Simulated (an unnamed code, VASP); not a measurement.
# SiTe2 in two plane-wave programs, part 2 of 2

One calculation is typed for both programs; each brings its own data sets. How far apart do they land? The cell is taken from a series of runs on this material, whose earlier steps may have relaxed, scaled, displaced or heated it; both programs get it as it stands.

VASP 6.6.1 and the unnamed code.

So far: Set-up; VASP: zone-centre phonons, PBEsol.

**3. The unnamed code: zone-centre phonons, PBEsol**

Level of this step: the unnamed code beside VASP: Kohn-Sham DFT, plane waves, PBEsol (unnamed code).

The unnamed code runs on its PAW soft_1 files.

The same cell, functional, mesh and smearing now go to the unnamed code, which takes its cutoff from its data sets.

File input.yaml:

```yaml
crystal:
  lattice:
    - [3.6648137726, 0.0, 0.0]
    - [-1.8324068863, 3.1738218272, 0.0]
    - [0.0, 0.0, 30.424]
  atoms:
    - { symbol: Si, position: [0.0, 0.0, 0.328687878] }
    - { symbol: Te, position: [0.3333333333, 0.6666666667, 0.3824302711] }
    - { symbol: Te, position: [0.6666666667, 0.3333333333, 0.2749454849] }
  periodic: [true, true, false]
kpoints:
  mp_grid: { grid: [15, 15, 1] }
hamiltonian:
  xc: pbesol
  pseudopotentials: { kind: paw, paw: { folder: soft_1 }, xc_functional: pbe }
scf:
  occupations: { method: methfessel_paxton, width: 0.2 }
output:
  eigenvalues: true
phonons:
  method: dfpt
```

Run with:

```sh
$ dft run input.yaml --threads 8 --pin off --max-ram 16384MiB --backend cpu --events-out ev --progress --plain --runs-dir out
```

Numbers of over 12 decimals in the logs are rounded to 6 here.

What it wrote:

```text
Warning: crystal.symmetry: narrowed to the stabiliser of the run's FFT grids — unitary ops 12 → 6. A phonons.method: dfpt run fills in the rows of the dynamical matrix that it does not solve by its symmetry operations, which is exact only for operations that map its FFT grids onto themselves: filled in by any other, the frequencies could depend on the order in which like atoms are typed, or, by more than the grids' own error, on where the crystal sits among the grids' points. Excluded: 6 operations. The run can therefore solve more perturbations, solve them on more k-points, or both, and cost more. [rest of the remark cut]
Engine: dft, aarch64-unknown-linux-gnu
Pseudopotentials: kind: paw
Pseudopotential: Si, paw, valence charge 4, recommended cutoff 420 eV (normal), soft_1/Si.paw
Pseudopotential: Te, paw, valence charge 16, recommended cutoff 420 eV (normal), soft_1/Te.paw
Functional definition: PBEsol
  exchange = pbesol_x
  correlation = pbesol_c
Crystal: 3 atoms, lattice volume = 353.876 Å³
Basis set: ecut = 420 eV, 6881 PW (Γ), exchange–correlation on 50×50×432 points (8 copies of the dense FFT grid, shifted against one another)
Bands: 22, of which v1, the nominal top of the filled ones, is band 18 counted from 1 (17 counted from 0)
Symmetry: 12 space group operations
k-points: 64 of 225 (irreducible under 2 space group operations, time reversal used)
Non-local potential: Si, projectors of the file, l = 0: 2, l = 1: 2, l = 2: 1
Non-local potential: Te, projectors of the file, l = 0: 2, l = 1: 2, l = 2: 2, l = 3: 1
PAW form: soft (Blöchl's): semilocal exchange-correlation on the pseudo side does not see the compensation charge
PAW frozen core: Si, regenerated for the run's functional, and the local potential with it (the file was generated under x = pbe(κ = 0.804, μ = 0.219515), c = pbe(β = 0.066725))
PAW frozen core: Te, regenerated for the run's functional, and the local potential with it (the file was generated under x = pbe(κ = 0.804, μ = 0.219515), c = pbe(β = 0.066725))
PAW one-centre angular grid: Si, 110 points (default); XC on 64 Gauss nodes
PAW one-centre angular grid: Te, 590 points (default); XC on 64 Gauss nodes
Initial density: superposition of atomic densities (neutral atoms: chi_scale 0, normalization atom)
Initial wavefunctions: pseudopotential atomic-orbital guess
Functional: x = pbesol(κ = 0.804, μ = 0.123457), c = pbesol(β = 0.046)
iter 1 solved again at ethr=2.02e-3 eV; its pass at ethr=3.10e-3 eV (dr2=7.29e-1 eV) is discarded
SCF iter   1: F=—  HF=-14424.684449 eV  |F-HF|=—  |Δ(HF+E_count)|=         —  Δρ=1.02e-2  dr2=7.42e-1  ethr=2.02e-3  ⟨swp⟩=1.5  Hψ=14528  notcnv=0
preconditioner: auto → LDOS  [metal: Δε(μ)=0.069 eV  Ē_g=8.733 eV  σ=0.200 eV  W_gap=0.27  n_scr=18 (ndim 8)  ℏωp=7.9 eV  f_vac=0.745  D(μ)=1.43/eV (n_scr^D=8)  β→1.0]
SCF iter   2: F=—  HF=-14424.589361 eV  |F-HF|=—  |Δ(HF+E_count)|=   9.51e-2  S|Δr|=    0.00e0  Δρ=4.60e-3  dr2=2.81e-1  ethr=2.02e-3  ⟨swp⟩=5.5  Hψ=4273  notcnv=0
SCF iter   3: F=—  HF=-14424.541027 eV  |F-HF|=—  |Δ(HF+E_count)|=   4.83e-2  S|Δr|=    0.00e0  Δρ=1.82e-3  dr2=2.60e-2  ethr=7.80e-4  ⟨swp⟩=3.6  Hψ=4045  notcnv=0
SCF iter   4: F=—  HF=-14424.535450 eV  |F-HF|=—  |Δ(HF+E_count)|=   5.58e-3  S|Δr|=    0.00e0  Δρ=3.09e-4  dr2=7.48e-4  ethr=7.23e-5  ⟨swp⟩=3.8  Hψ=3099  notcnv=0
SCF iter   5: F=—  HF=-14424.535363 eV  |F-HF|=—  |Δ(HF+E_count)|=   8.72e-5  S|Δr|=    0.00e0  Δρ=6.38e-5  dr2=2.20e-5  ethr=2.08e-6  ⟨swp⟩=3.9  Hψ=3215  notcnv=0
SCF iter   6: F=—  HF=-14424.535359 eV  |F-HF|=—  |Δ(HF+E_count)|=   3.86e-6  S|Δr|=    0.00e0  Δρ=1.40e-5  dr2=4.23e-7  ethr=6.12e-8  ⟨swp⟩=3.0  Hψ=3096  notcnv=0
SCF iter   7: F=—  HF=-14424.535404 eV  |F-HF|=—  |Δ(HF+E_count)|=   4.48e-5  S|Δr|=    0.00e0  Δρ=2.82e-6  dr2=3.07e-8  ethr=1.18e-9  ⟨swp⟩=4.3  Hψ=4042  notcnv=0
SCF iter   8: F=—  HF=-14424.535404 eV  |F-HF|=—  |Δ(HF+E_count)|=   6.00e-8  S|Δr|=    0.00e0  Δρ=4.08e-7  dr2=5.25e-10  ethr=8.53e-11  ⟨swp⟩=2.4  Hψ=2768  notcnv=0
SCF iter   9: F=—  HF=-14424.535404 eV  |F-HF|=—  |Δ(HF+E_count)|=   4.75e-9  S|Δr|=    0.00e0  Δρ=7.87e-8  dr2=2.82e-11  ethr=1.46e-12  ⟨swp⟩=4.5  Hψ=3621  notcnv=0
SCF iter  10: F=-14424.535404 eV  HF=-14424.535404 eV  |F-HF|=2.18e-11  |Δ(HF+E_count)|=  8.71e-10  S|Δr|=    0.00e0  Δρ=7.72e-9  dr2=2.32e-13  ethr=1.00e-12  ⟨swp⟩=15.6  Hψ=11111  notcnv=0
SCF 1 converged in 10 iterations: F = -14424.535404 eV  dr2 = 2.32e-13
  greatest PAW one-centre occupation: 0.998 electrons in one spin orbital (limit 2), on the Te atom at site 2 (counted from 0), in its partial waves of l = 2
DFPT response loops at Γ: preconditioner auto → none (partly filled bands, converged f_vac=0.750); β = 0.50; Broyden in place of MSR1
SCF converged after 10 iterations
Stability not checked: this state was not tested for a lower state beside it, because cold or Methfessel-Paxton smearing, or corrected tetrahedra, fill the levels in a way that the test cannot read (fill_not_monotonic; see scf.lower_state_search)
Free energy (F): -14424.535404 eV
Harris-Foulkes:  -14424.535404 eV  (|F-HF|=2.18e-11)
Internal energy: -14424.534080 eV  (E = F + TS)
E sigma→0 (E₀):  -14424.535073 eV
Entropy (-TS):   -0.001325 eV (-0.442 meV/atom)
Fermi energy:    -4.644747 eV
--- Per-component energies (eV) ---
  E_band       = -989.510518
  E_kinetic    = 388.836959
  E_local      = -61023.625958  (includes V_loc(G=0)·N_el)
  E_nonlocal   = 158.508148
  E_hartree    = 30266.992487
  E_xc         = -300.229546
  E_vxc        = -253.245146  (∫ρ·V_xc dr)
  E_paw        = -9684.596463  (= ΣΔE_a)
  E_vpaw       = -793.969663  (= ΣTr[D̂ρ^β])
  E_aug_tail   = 0.000209  (compensation charges beyond the density's cutoff)
  E_ewald      = 25768.798901
  E_core_change = 0.781183  (= ΣΔE_core)
  E_smearing   = -0.001325  (= −TS)
  E_closure    = -0.000000  (closes the sum)
  Σ components = -14424.535404   (vs F -14424.535404, Δ=0.00e0)
--- Band table (eV; the first three rows and the last of 64) ---
  k-point 0: bands = [... 14 lower, -5.0364, -5.0364, -4.4515, -4.4515, -2.9074, -1.1959, -1.1959, -1.1947]
  k-point 1: bands = [... 14 lower, -5.7689, -5.3334, -4.7900, -4.3117, -2.5202, -1.4509 (-1.4509°), -1.1218, -0.8051]
  k-point 2: bands = [... 14 lower, -6.8727, -5.8340, -5.6425, -4.2677, -2.5151, -1.5217 (-1.5217°), -0.8766, -0.4138]
  k-point 63: bands = [... 14 lower, -8.8175, -7.9563, -6.9984, -5.7513, -3.5498, -1.7832, -0.1783, 0.4081]
  ° read free of the cell's end (the report's vacuum.weakly_bound_levels)
--- Phonons (Γ-DFPT): 6 representative perturbations + reference, on 64 of 225 k-points (Σ response iterations 22) ---
  ASR residual: 2.058e-5 → 0.000e0 eV/Å²; symmetrization residual: 9.271e-6 eV/Å²
  The last average, over the group as it would stand without the narrowing to the FFT grids, took up to 6.042e-7 eV/Å² of the zone centre's force constants
  ASR residual per site (eV/Å²): 2.06e-5 2.04e-5 1.96e-5
  Γ frequencies (cm⁻¹): 0.00 0.00 0.00 84.95 84.95 149.13 212.64 212.64 301.90
  non-analytic LO–TO correction: not included (Born effective charges unavailable; polar crystals: no LO–TO splitting at Γ)
```

Wall time 41 s (8 threads of Arm Neoverse V2, shared host); peak memory 2 GiB.

In the SCF lines HF is the Harris–Foulkes energy and dr2 the Hartree energy of the density residual, in eV; the loop may stop once dr2 is under the threshold and the program's other checks hold. Hψ counts applications of the Hamiltonian.

**4. Differences**

Known differences besides the potentials themselves: the unnamed code cuts the interaction across the vacuum, VASP repeats the sheet with a dipole correction (LDIPOL); the data sets hold 36 valence electrons in the unnamed code (on its PAW soft_1 files) and 16 in VASP; the cutoff is 420 eV in the unnamed code and 500 eV in VASP; the unnamed code makes its cores anew for this functional, VASP keeps those of its PBE data sets. Total energies have different zeros and are not compared.

The two programs side by side:

```csv
quantity,unnamed code,VASP,difference
frequency 1 of the sorted lists (cm⁻¹),0.0,-93.4,+93.4
```

That frequency is where the two lists differ most. Here are all the zone-centre modes by rising frequency (cm⁻¹; imaginary ones negative). Three are rigid translations and should lie at zero:

```csv
program,modes
unnamed code,"0.0, 0.0, 0.0, 85.0, 85.0, 149.1, 212.6, 212.6, 301.9"
VASP,"-93.4, -0.2, -0.2, 85.7, 85.7, 150.1, 216.0, 216.0, 275.6"
```

Not compared: the zone-centre modes one by one (VASP has an acoustic mode far from zero). Where the cell holds vacuum, a pressure given here is an average over it and none of the material.

**5. What came out**

```
difference in frequency 1 of the sorted lists (zone-centre phonons, PBEsol) : 93 cm⁻¹
```

The difference in frequency 1 of the sorted lists is 93 cm⁻¹ (zone-centre phonons, PBEsol). The data sets hold unlike numbers of valence electrons (36 in the unnamed code and 16 in VASP), so part of the differences may come from the potentials. What causes the difference of the zone-centre phonons, PBEsol pair stays open here. 1 further pair of this series is not shown here. How closely two codes agree says nothing of how well the functional describes the real material.

**Correction: the dipole correction in a response run**

The run discussed here is shown in an earlier part, not in this one.

The input of VASP's phonon run of SiTe2 at PBEsol with ENCUT = 500 combines linear response (IBRION = 8) with the dipole correction (LDIPOL). VASP doesn't warn of that, but in this version the combination can spoil the modes that move atoms along the normal. The modes show it: a free slab can be moved in any direction at no cost, so three of them must be zero, yet only two lie within 10 cm⁻¹ of zero.

The rerun leaves the dipole correction out. Changes to INCAR:

```diff
-LDIPOL = .TRUE.
-IDIPOL = 3
-DIPOL = 0.5 0.5 0.329
-LVHAR = .TRUE.
-KPAR = 2
+KPAR = 4
```

KPAR shares the k points among the ranks. Before and after:

| run | LDIPOL |
| --- | --- |
| first run | on |
| rerun | off |
| finite displacements | on |

The modes in cm⁻¹, with imaginary ones negative and each column sorted, so that a row need not be the same vibration throughout:

| no. | first run | rerun | finite displacements | unnamed code, unchanged |
| --- | --- | --- | --- | --- |
| 1 | -93.4 | -0.2 | -0.1 | 0.0 |
| 2 | -0.2 | -0.2 | 0.0 | 0.0 |
| 3 | -0.2 | 0.0 | 0.0 | 0.0 |
| 4 | 85.7 | 85.7 | 85.8 | 85.0 |
| 5 | 85.7 | 85.7 | 85.8 | 85.0 |
| 6 | 150.1 | 150.1 | 150.1 | 149.1 |
| 7 | 216.0 | 216.0 | 216.0 | 212.6 |
| 8 | 216.0 | 216.0 | 216.0 | 212.6 |
| 9 | 275.6 | 305.2 | 305.5 | 301.9 |

Finite displacements (IBRION = 6) are an independent check, and do work with the dipole correction. Row by row, the rerun and that check differ by at most 0.4 cm⁻¹. Differences are taken before rounding. The first run was on 2 MPI ranks of Intel Xeon 6975P-C (Granite Rapids), shared host. The new runs used another build of VASP 6.6.1, on 4 MPI ranks of AMD EPYC (Zen 3) in a virtual machine, shared host.

Row by row, the first run and the rerun differ most at no. 1 (-93.4 against -0.2 cm⁻¹) and no. 9 (275.6 against 305.2 cm⁻¹). Row by row, the rerun and the unnamed code differ by at most 3.4 cm⁻¹. These values supersede the first ones. Other numbers and conclusions above still rest on the first settings, and may be off too.

[Lines on the potential files, build, host, timing and source positions are cut from VASP's logs without a mark.]

[Logs are printed without paths, hosts, clocks, repeated set-up lines and the standing remarks that a program may print on its own settings, such as how far it seeks lower states.]

[Hosts, paths, dates, database ids (printed as entryN), source tags and the programs' standing remarks are cut or masked in the printed files.]

[VASP runs that did not converge can be left out without a line of their own.]
